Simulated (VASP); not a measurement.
# Ir (P6_3/mmc) in VASP: further runs, part 2 of 2

VASP 6.6.1. The steps go on from the part before.

## (4) Relaxation of cell and atoms, PBEsol

This run uses another cell than the first one, of 14.63 Å³/atom, 1.039 times its volume.

INCAR reads:

```
SYSTEM = Ir
PREC = Accurate
ENCUT = 600
EDIFF = 1E-6
ISMEAR = 0
SIGMA = 0.1
LREAL = .False.
LASPH = .True.
NELM = 60
ALGO = Fast
ISIF = 3
LWAVE = .False.
LCHARG = .False.
GGA = PS
IBRION = 2
NSW = 90
EDIFFG = -0.04
```

KPOINTS reads:

```
regular mesh
0
Gamma
  9 9 4
  0 0 0
```

POSCAR reads:

```
Ir
1.0
    2.7513778946      0.0000000000      0.0000000000
   -1.3756889473      2.3827631521      0.0000000000
    0.0000000000      0.0000000000      4.4622900000
Ir
2
Direct
    0.6666666700      0.3333333300      0.7500000000
    0.3333333300      0.6666666700      0.2500000000
```

Potentials or basis: VASP PAW PBE potentials, release 64 (Ir).

Launch:

```console
cat potpaw_PBE.64/Ir/POTCAR > POTCAR
mpirun -np 1 vasp_std > vasp.out
```

OUTCAR:

```text
SYSTEM = Ir
   PREC = Accurate
   ENCUT = 600
   EDIFF = 1E-6
   ISMEAR = 0
   LREAL = .False.
   LASPH = .True.
   NELM = 60
   ISIF = 3
   GGA = PS
   IBRION = 2
   NSW = 90
   EDIFFG = -0.04

 ion  position               nearest neighbor table
   1  0.667  0.333  0.750-   2 2.74   2 2.74   2 2.74   2 2.74   2 2.74   2 2.74
   2  0.333  0.667  0.250-   1 2.74   1 2.74   1 2.74   1 2.74   1 2.74   1 2.74

  LATTYP: Found a hexagonal cell.
 ALAT       =     2.7513778946
 C/A-ratio  =     1.6218382828

  Lattice vectors:

 A1 = (   2.7513778946,   0.0000000000,   0.0000000000)
 A2 = (  -1.3756889473,   2.3827631521,   0.0000000000)
 A3 = (   0.0000000000,   0.0000000000,   4.4622900000)

Analysis of symmetry for initial positions (statically):
=====================================================================
 Subroutine PRICEL returns:
 Original cell was already a primitive cell.

 Routine SETGRP: Setting up the symmetry group for a
 hexagonal supercell.

 Subroutine GETGRP returns: Found 24 space group operations
 (whereof 12 operations were pure point group operations)
 out of a pool of 24 trial point group operations.

The static configuration has the point symmetry D_3d.
 The point group associated with its full space group is D_6h.

Analysis of symmetry for dynamics (positions and initial velocities):
=====================================================================
 Subroutine PRICEL returns:
 Original cell was already a primitive cell.

 Routine SETGRP: Setting up the symmetry group for a
 hexagonal supercell.

 Subroutine GETGRP returns: Found 24 space group operations
 (whereof 12 operations were pure point group operations)
 out of a pool of 24 trial point group operations.

The dynamic configuration has the point symmetry D_3d.
 The point group associated with its full space group is D_6h.

 Subroutine INISYM returns: Found 24 space group operations
 (whereof 12 operations are pure point group operations),
 and found     1 'primitive' translations

----------------------------------------------------------------------------------------

                                     Primitive cell

  volume of cell :      29.2542

  direct lattice vectors                    reciprocal lattice vectors
     2.751377895  0.000000000  0.000000000     0.363454254  0.209840411  0.000000000
[... 106 lines left out ...]
     AMIX_MAG =   1.60;   BMIX_MAG =  1.00
  volume/ion in A,a.u.               =      14.63        98.71
  Fermi-wavevector in a.u.,A,eV,Ry     =   1.392417  2.631287 26.379323  1.938826
  Thomas-Fermi vector in A             =   2.516162
   LORBIT       =      0    0 simple, 1 ext, 2 COOP (PROOUT), +10 PAW based schemes
   GGA     = PS    functional components
   LHFCALC =     F    Hartree Fock is set to
   AEXX    =    0.0000 exact exchange contribution
   IVDW    =     0    specifies the selected vdW correction
   LEPSILON=     F    determine dielectric tensor
   LRPA    =     F    only Hartree local field effects (RPA)
 conjugate gradient relaxation of ions
 non-spin polarized calculation
 RMM-DIIS sequential band-by-band and
 Gauss-broadening in eV      SIGMA  =   0.10
  energy-cutoff  :      600.00
  volume of cell :       29.25
 maximum number of plane-waves:      1002
 NGX is ok and might be reduce to    24

--------------------------------------- Ionic step        1  -------------------------------------------

 number of electron      17.9999998 magnetization

 Free energy of the ion-electron system (eV)
  ---------------------------------------------------
  ext. energy  EPLUGINS =         0.00000000
  ---------------------------------------------------
  free energy    TOTEN  =       -19.49987891 eV

  energy without entropy =      -19.49333396  energy(sigma->0) =      -19.49660643

 E-fermi :   9.7010     XC(G=0): -13.9054

 val. band max:        9.6012354883   @ k =   0.3333   0.1111   0.2500
 cond. band min:       9.7431798972   @ k =   0.3333   0.3333   0.0000
 fundamental gap:      0.1419444089
 Fermi energy:         9.7009577894

 k-point     1 :       0.0000    0.0000    0.0000
  band No.  band energies     occupation
      1      -1.1577      2.00000
      2       1.9102      2.00000
      3       6.0162      2.00000
      4       6.1201      2.00000
      5       6.1201      2.00000
      6       6.7479      2.00000
      7       6.7479      2.00000
      8       7.5145      2.00000
      9       7.5145      2.00000
     10       8.9950      2.00000
     11      10.0508      0.00000
     12      10.0508      0.00000
     13      16.5267      0.00000
[... 475 lines left out ...]
--------------------------------------- Ionic step        4  -------------------------------------------

 number of electron      18.0000000 magnetization

 Free energy of the ion-electron system (eV)
  ---------------------------------------------------
  ext. energy  EPLUGINS =         0.00000000
  ---------------------------------------------------
  free energy    TOTEN  =       -19.53916218 eV

  energy without entropy =      -19.53321059  energy(sigma->0) =      -19.53618639

 E-fermi :  10.2926     XC(G=0): -14.1058

 val. band max:       10.1867500670   @ k =   0.3333   0.1111   0.2500
 cond. band min:      10.3380313985   @ k =   0.3333   0.3333   0.0000
 fundamental gap:      0.1512813315
 Fermi energy:        10.2925874040

 k-point     1 :       0.0000    0.0000    0.0000
  band No.  band energies     occupation
      1      -0.9394      2.00000
      2       2.1369      2.00000
      3       6.4061      2.00000
      4       6.5082      2.00000
      5       6.5082      2.00000
      6       7.1744      2.00000
      7       7.1744      2.00000
      8       7.9829      2.00000
      9       7.9829      2.00000
     10       9.4936      2.00000
     11      10.6602      0.00000
     12      10.6602      0.00000
     13      17.4414      0.00000
[... 397 lines left out ...]
  FREE ENERGIE OF THE ION-ELECTRON SYSTEM (eV)
  ---------------------------------------------------
  free  energy   TOTEN  =       -19.5391621784 eV

  energy  without entropy=      -19.5332105917  energy(sigma->0) =      -19.53618639

 reached required accuracy - stopping structural energy minimisation
```

OSZICAR:

```text
N       E                     dE             d eps       ncg     rms          rms(c)
DAV:   1     0.163905432425E+03    0.16391E+03   -0.95947E+03   936   0.157E+03
DAV:   2    -0.131139910780E+02   -0.17702E+03   -0.16383E+03   961   0.385E+02
DAV:   3    -0.206089683732E+02   -0.74950E+01   -0.69287E+01  1134   0.873E+01
DAV:   4    -0.207664980067E+02   -0.15753E+00   -0.15621E+00  1016   0.121E+01
[... 49 lines left out ...]
RMM:   2    -0.195391842766E+02    0.27296E-03   -0.44146E-04   936   0.278E-01    0.758E-02
RMM:   3    -0.195391578499E+02    0.26427E-04   -0.21925E-04   936   0.128E-01    0.200E-02
RMM:   4    -0.195391611958E+02   -0.33460E-05   -0.35047E-05   936   0.936E-02    0.129E-02
RMM:   5    -0.195391626195E+02   -0.14237E-05   -0.16243E-05   934   0.390E-02    0.684E-03
RMM:   6    -0.195391621784E+02    0.44115E-06   -0.36707E-06   676   0.300E-02
   4 F= -.19539162E+02 E0= -.19536186E+02  d E =-.392833E-01
```

Wall time 52 s (1 thread of Intel Xeon Platinum 8488C (Sapphire Rapids), shared host); peak memory 0.17 GiB.

What came out:

```
Free energy                            : -19.5392 eV
Relaxed volume                         : 14.13 Å³/atom
Relaxed cell                           : a = 2.720 Å, b = 2.720 Å, c = 4.411 Å, α = 90.00°, β = 90.00°, γ = 120.00°
Space group after relaxing (to 0.05 Å) : P6_3/mmc (No. 194)
Energy gained by relaxing              : 19.6 meV/atom
Ionic steps                            : 4
Pressure after relaxing                : -0.1 GPa
Band gap on the k mesh                 : zero (band 9 reaches 11.31 eV, above the bottom of band 10 at 8.19 eV)
```

Stress tensor (GPa, compression positive):
```
-0.19  0.00  0.00
 0.00 -0.19  0.00
 0.00  0.00  0.09
```

The path:
```
step  energy change (eV)  largest force (eV/Å)  pressure (GPa)  volume (Å³)
   1              0.0000                0.0000          -12.24        29.25
   2              0.6386                0.0000           71.03        24.77
   3             -0.0391                0.0000           -0.83        28.32
   4             -0.0393                0.0000           -0.10        28.27
```

Final structure:
```
CELL_PARAMETERS angstrom
2.72031 0.00000 0.00000
-1.36016 2.35586 0.00000
0.00000 0.00000 4.41119
ATOMIC_POSITIONS crystal
Ir 0.66667 0.33333 0.75000
Ir 0.33333 0.66667 0.25000
```

Levels at points of the mesh, in eV from the Fermi level:
```
           k point  band 6  band 7  band 8  band 9  band 10  band 11  band 12  band 13
(0.00, 0.00, 0.00)   -3.12   -3.12   -2.31   -2.31    -0.80     0.37     0.37     7.15
(0.00, 0.00, 0.50)   -3.91   -3.91   -3.91   -0.38    -0.38    -0.38    -0.38    13.69
```

Caveat: the PAW data sets were made with another functional, which shifts forces and pressure a little; spin-orbit coupling is left out, which moves the levels of the heavy elements.

## (5) Single point, PBEsol

This run uses another cell than the first one: it holds 4 atoms, not 2.

INCAR reads:

```
SYSTEM = Ir
  ALGO = Fast
  EDIFF = 1E-6
  ENCUT = 520
  GGA = PS
  ISIF = 2
  ISMEAR = 0
  LASPH = .True.
  LCHARG = .True.
  LELF = .True.
  LREAL = .False.
  LVHAR = .True.
  LWAVE = .False.
  NBANDS = 26
  NELM = 100
  PREC = Accurate
  SIGMA = 0.1
```

KPOINTS reads:

```
k-points
0
Gamma
  12 12 10
  0 0 0
```

POSCAR reads:

```
Ir
1.0
    4.2280072505      0.0000000000      0.0000000000
   -2.1140036252      3.6615616863      0.0000000000
    0.0000000000      0.0000000000      4.8104734176
Ir
4
Direct
    0.0000000000      0.0000000000      0.2500000000
    0.0000000000      0.0000000000      0.7500000000
    0.3333333333      0.6666666667      0.7500000000
    0.6666666667      0.3333333333      0.2500000000
```

Launch:

```console
cat potpaw_PBE.64/Ir/POTCAR > POTCAR
mpirun -np 1 vasp_std > vasp.out
```

Run time: 76 s. Hardware: 1 thread of Intel Xeon 6975P-C (Granite Rapids), shared host; peak memory 0.3 GiB.

Results (log left out):

- Free energy: -32.7438 eV
- Pressure: 0.2 GPa
- Band gap on the k mesh: zero (band 18 reaches 6.82 eV, above the bottom of band 19 at 5.72 eV)

Stress tensor (GPa, compression positive):
```
0.10 0.00 0.00
0.00 0.10 0.00
0.00 0.00 0.34
```

Levels at points of the mesh, in eV from the Fermi level:
```tsv
k point	band 14	band 15	band 16	band 17	band 18	band 19	band 20	band 21	band 22	band 23
(0.00, 0.00, 0.00)	-2.29	-2.29	-1.42	-0.05	-0.05	-0.05	0.41	0.41	0.57	6.07
(0.50, 0.00, 0.00)	-0.87	-0.83	0.14	0.24	0.45	0.52	1.02	1.60	1.80	2.18
(0.00, 0.00, 0.50)	-2.08	-2.08	-2.08	-0.93	-0.93	-0.53	-0.53	-0.53	-0.53	7.86
(0.50, 0.00, 0.50)	-1.80	-0.33	-0.33	-0.16	-0.16	-0.03	-0.03	0.44	0.44	2.40
```

Caveat: the PAW data sets were made with another functional, which shifts forces and pressure a little; spin-orbit coupling is left out, which moves the levels of the heavy elements.

## (6) Relaxation of cell and atoms, PBEsol

This run uses another cell than the first one: it holds 4 atoms, not 2.

INCAR reads:

```
PREC = Accurate
ENCUT = 600
EDIFF = 1E-6
ISMEAR = 0
SIGMA = 0.1
LREAL = False
LASPH = True
NELM = 80
ALGO = Fast
ISIF = 3
LWAVE = False
LCHARG = False
GGA = PS
IBRION = 2
NSW = 100
EDIFFG = -0.01
```

KPOINTS reads:

```
regular mesh
0
Gamma
  12 12 10
```

POSCAR reads:

```
Ir
1.0
    4.2285370282      0.0000000000      0.0000000000
   -2.1142685141      3.6620204873      0.0000000000
    0.0000000000      0.0000000000      4.8007405458
Ir
4
Direct
    0.0000000000      0.0000000000      0.2500000000
    0.0000000000      0.0000000000      0.7500000000
    0.3333333333      0.6666666667      0.7500000000
    0.6666666667      0.3333333333      0.2500000000
```

Potentials or basis: VASP PAW PBE potentials, release 64 (Ir).

Launch:

```console
cat potpaw_PBE.64/Ir/POTCAR > POTCAR
mpirun -np 1 vasp_std > vasp.out
```

OUTCAR:

```text
PREC = Accurate
   ENCUT = 600
   EDIFF = 1E-6
   ISMEAR = 0
   LREAL = False
   LASPH = True
   NELM = 80
   ISIF = 3
   GGA = PS
   IBRION = 2
   NSW = 100
   EDIFFG = -0.01

 ion  position               nearest neighbor table
   1  0.000  0.000  0.250-   2 2.40   2 2.40   4 2.44   4 2.44   4 2.44
   2  0.000  0.000  0.750-   1 2.40   1 2.40   3 2.44   3 2.44   3 2.44
   3  0.333  0.667  0.750-   2 2.44   2 2.44   2 2.44
   4  0.667  0.333  0.250-   1 2.44   1 2.44   1 2.44

  LATTYP: Found a hexagonal cell.
 ALAT       =     4.2285370282
 C/A-ratio  =     1.1353195003

  Lattice vectors:

 A1 = (   4.2285370282,   0.0000000000,   0.0000000000)
 A2 = (  -2.1142685141,   3.6620204873,   0.0000000000)
 A3 = (   0.0000000000,   0.0000000000,   4.8007405458)

Analysis of symmetry for initial positions (statically):
=====================================================================
 Subroutine PRICEL returns:
 Original cell was already a primitive cell.

 Routine SETGRP: Setting up the symmetry group for a
 hexagonal supercell.

 Subroutine GETGRP returns: Found 24 space group operations
[... 174 lines left out ...]
  energy without entropy =      -32.69056903  energy(sigma->0) =      -32.71670496

------------------------ aborting loop because EDIFF is reached ----------------------------------------

  FORCE on cell =-STRESS in cart. coord.  units (eV):
  Direction    XX          YY          ZZ          XY          YZ          ZX
  --------------------------------------------------------------------------------------
  -------------------------------------------------------------------------------------
  Total        0.1629864      0.1629864      0.4441641      0.0000000     -0.0000000      0.0000000
  in kB        3.5127138      3.5127138      9.5727101      0.0000000     -0.0000000      0.0000000
  external PRESSURE =       5.5327126 kB  Pullay stress =       0.0000000 kB
[... 139 lines left out ...]
--------------------------------------- Ionic step        5  -------------------------------------------

 number of electron      36.0000004 magnetization

 Free energy of the ion-electron system (eV)
  ---------------------------------------------------
  ext. energy  EPLUGINS =         0.00000000
  ---------------------------------------------------
  free energy    TOTEN  =       -32.74355480 eV

  energy without entropy =      -32.69093978  energy(sigma->0) =      -32.71724729

 E-fermi :   6.3500     XC(G=0): -12.2609

 val. band max:        6.3487246833   @ k =   0.3333   0.0000   0.5000
 cond. band min:       6.3523919510   @ k =   0.2500   0.1667   0.5000
 fundamental gap:      0.0036672677
 Fermi energy:         6.3500368229

 k-point     1 :       0.0000    0.0000    0.0000
  band No.  band energies     occupation
      1      -2.5278      2.00000
      2      -0.3404      2.00000
      3       0.6518      2.00000
      4       0.7526      2.00000
      5       0.7526      2.00000
      6       2.5924      2.00000
[... 589 lines left out ...]
     21       7.7256      0.00000
     22       9.0475      0.00000

 [... further k-points ...]
[... 5 lines left out ...]
  --------------------------------------------------------------------------------------
  -------------------------------------------------------------------------------------
  Total        0.0054451      0.0054451      0.0032530      0.0000000     -0.0000000      0.0000000
  in kB        0.1170017      0.1170017      0.0698983      0.0000000     -0.0000000      0.0000000
  external PRESSURE =       0.1013006 kB  Pullay stress =       0.0000000 kB
[... 19 lines left out ...]
  FREE ENERGIE OF THE ION-ELECTRON SYSTEM (eV)
  ---------------------------------------------------
  free  energy   TOTEN  =       -32.7435547983 eV

  energy  without entropy=      -32.6909397802  energy(sigma->0) =      -32.71724729

 reached required accuracy - stopping structural energy minimisation
```

OSZICAR:

```text
N       E                     dE             d eps       ncg     rms          rms(c)
DAV:   1     0.368001761893E+03    0.36800E+03   -0.17486E+04  5016   0.177E+03
DAV:   2    -0.500793388535E+01   -0.37301E+03   -0.35979E+03  5034   0.468E+02
[... 46 lines left out ...]
   4 F= -.32743537E+02 E0= -.32717219E+02  d E =-.187078E-03
       N       E                     dE             d eps       ncg     rms          rms(c)
DAV:   1    -0.327436566344E+02   -0.11973E-03   -0.48407E-03  5424   0.525E-01    0.671E-02
RMM:   2    -0.327436160984E+02    0.40536E-04   -0.23713E-04  5030   0.157E-01    0.640E-02
RMM:   3    -0.327435663573E+02    0.49741E-04   -0.92349E-05  5018   0.112E-01    0.262E-02
RMM:   4    -0.327435546324E+02    0.11725E-04   -0.31193E-05  5291   0.410E-02    0.696E-03
RMM:   5    -0.327435547983E+02   -0.16592E-06   -0.65053E-06  3852   0.150E-02
   5 F= -.32743555E+02 E0= -.32717247E+02  d E =-.204511E-03
```

It took 4.8 min on 1 thread of Intel Xeon 6975P-C (Granite Rapids), shared host; peak memory 0.36 GiB.

What came out:

| Item | Value |
| --- | --- |
| Free energy | -32.7436 eV |
| Relaxed volume | 18.64 Å³/atom |
| Relaxed cell | a = 4.228 Å, b = 4.228 Å, c = 4.817 Å, α = 90.00°, β = 90.00°, γ = 120.00° |
| Space group after relaxing (to 0.05 Å) | P6_3/mmc (No. 194) |
| Energy gained by relaxing | 0.2 meV/atom |
| Ionic steps | 5 |
| Pressure after relaxing | 0.0 GPa |

Step by step:
| step | energy change (eV) | largest force (eV/Å) | pressure (GPa) | volume (Å³) |
| --- | --- | --- | --- | --- |
| 1 | 0.0000 | 0.0000 | 0.55 | 74.34 |
| 2 | 0.0013 | 0.0000 | -1.39 | 75.03 |
| 3 | -0.0005 | 0.0000 | -0.12 | 74.58 |
| 4 | -0.0007 | 0.0000 | 0.05 | 74.56 |
| 5 | -0.0007 | 0.0000 | 0.01 | 74.56 |

Final structure:
```
CELL_PARAMETERS angstrom
4.22775 0.00000 0.00000
-2.11388 3.66134 0.00000
0.00000 0.00000 4.81700
ATOMIC_POSITIONS crystal
Ir 0.00000 0.00000 0.25000
Ir 0.00000 0.00000 0.75000
Ir 0.33333 0.66667 0.75000
Ir 0.66667 0.33333 0.25000
```

Caveat: the bands computed are all filled at some k points, so no gap is given; the PAW data sets were made with another functional, which shifts forces and pressure a little; spin-orbit coupling is left out, which moves the levels of the heavy elements.

## (7) Summary

| task | cell | k mesh | cutoff (eV) | gap on the mesh (eV) | pressure (GPa) | relaxed volume (Å³/atom) |
| --- | --- | --- | --- | --- | --- | --- |
| single point | a = 2.717, b = 2.717, c = 4.408 Å, angles 90.0, 90.0, 120.0°, 2 atoms | 9 × 9 × 4 | 520 | none | 1.2 | - |
| single point | a = 2.751, b = 2.751, c = 4.462 Å, angles 90.0, 90.0, 120.0°, 2 atoms | 9 × 9 × 4 | 520 | none | -12.3 | - |
| relaxation of cell and atoms | relaxed from a = 2.751, b = 2.751, c = 4.462 Å, angles 90.0, 90.0, 120.0°, 2 atoms | 9 × 9 × 4 | 600 | none | -0.1 | 14.13 |
| single point | a = 4.228, b = 4.228, c = 4.810 Å, angles 90.0, 90.0, 120.0°, 4 atoms | 12 × 12 × 10 | 520 | none | 0.2 | - |
| relaxation of cell and atoms | relaxed from a = 4.229, b = 4.229, c = 4.801 Å, angles 90.0, 90.0, 120.0°, 4 atoms | 12 × 12 × 10 | 600 | - | 0.0 | 18.64 |

Alike in all rows: level PBEsol; potentials or basis VASP PAW PBE potentials, release 64 (Ir); no spin polarisation; smearing gaussian 0.1 eV.

Caveats: the PAW data sets were made with another functional, which shifts forces and pressure a little; spin-orbit coupling is left out, which moves the levels of the heavy elements; the bands computed are all filled at some k points, so no gap is given (some runs).

Total energies depend on the potentials used, so only differences within one code and one set of settings carry meaning.

The «fundamental gap» in VASP's log is the distance between the sampled levels on either side of the Fermi energy, which even a metal has on a finite mesh.

A closer look at the VASP input:

There is a warning in the output of one of the VASP runs behind these results (Ir, PBEsol, 12×12×10 mesh):

```
Your highest band is occupied at some k-points! Unless you are
performing a calculation for an insulator or semiconductor, without
unoccupied bands, you have included TOO FEW BANDS!! Please increase
the parameter NBANDS in file INCAR to ensure that the highest band
is unoccupied at all k-points. It is always recommended to include
a few unoccupied bands to accelerate the convergence of
molecular-dynamics runs (even for insulators or semiconductors),
since the presence of unoccupied bands improves wavefunction
prediction and helps to suppress 'band-crossings'.
```

With 22 bands the highest one wasn't always empty. A run without an empty band can't tell whether further states should be occupied, and if they should, its results are off.

So the calculation was run again with this line in the INCAR, and nothing else changed:

```
NBANDS = 31
```

The warning no longer appears.

|  | first run | second run |
| --- | --- | --- |
| energy per atom, σ → 0 (eV) | -8.1793 | -8.1793 |
| relaxed volume per atom (Å³) | 18.64 | 18.64 |
| relaxed length of the first cell vector (Å) | 4.228 | 4.228 |
| relaxed length of the third cell vector (Å) | 4.817 | 4.817 |

Here the values hardly move, which could only be known by checking.

Both runs used VASP 6.6.1, the later one in a build with local bug fixes. The second took 11 min on one core of an Intel Xeon Platinum 8259CL, on a shared host.
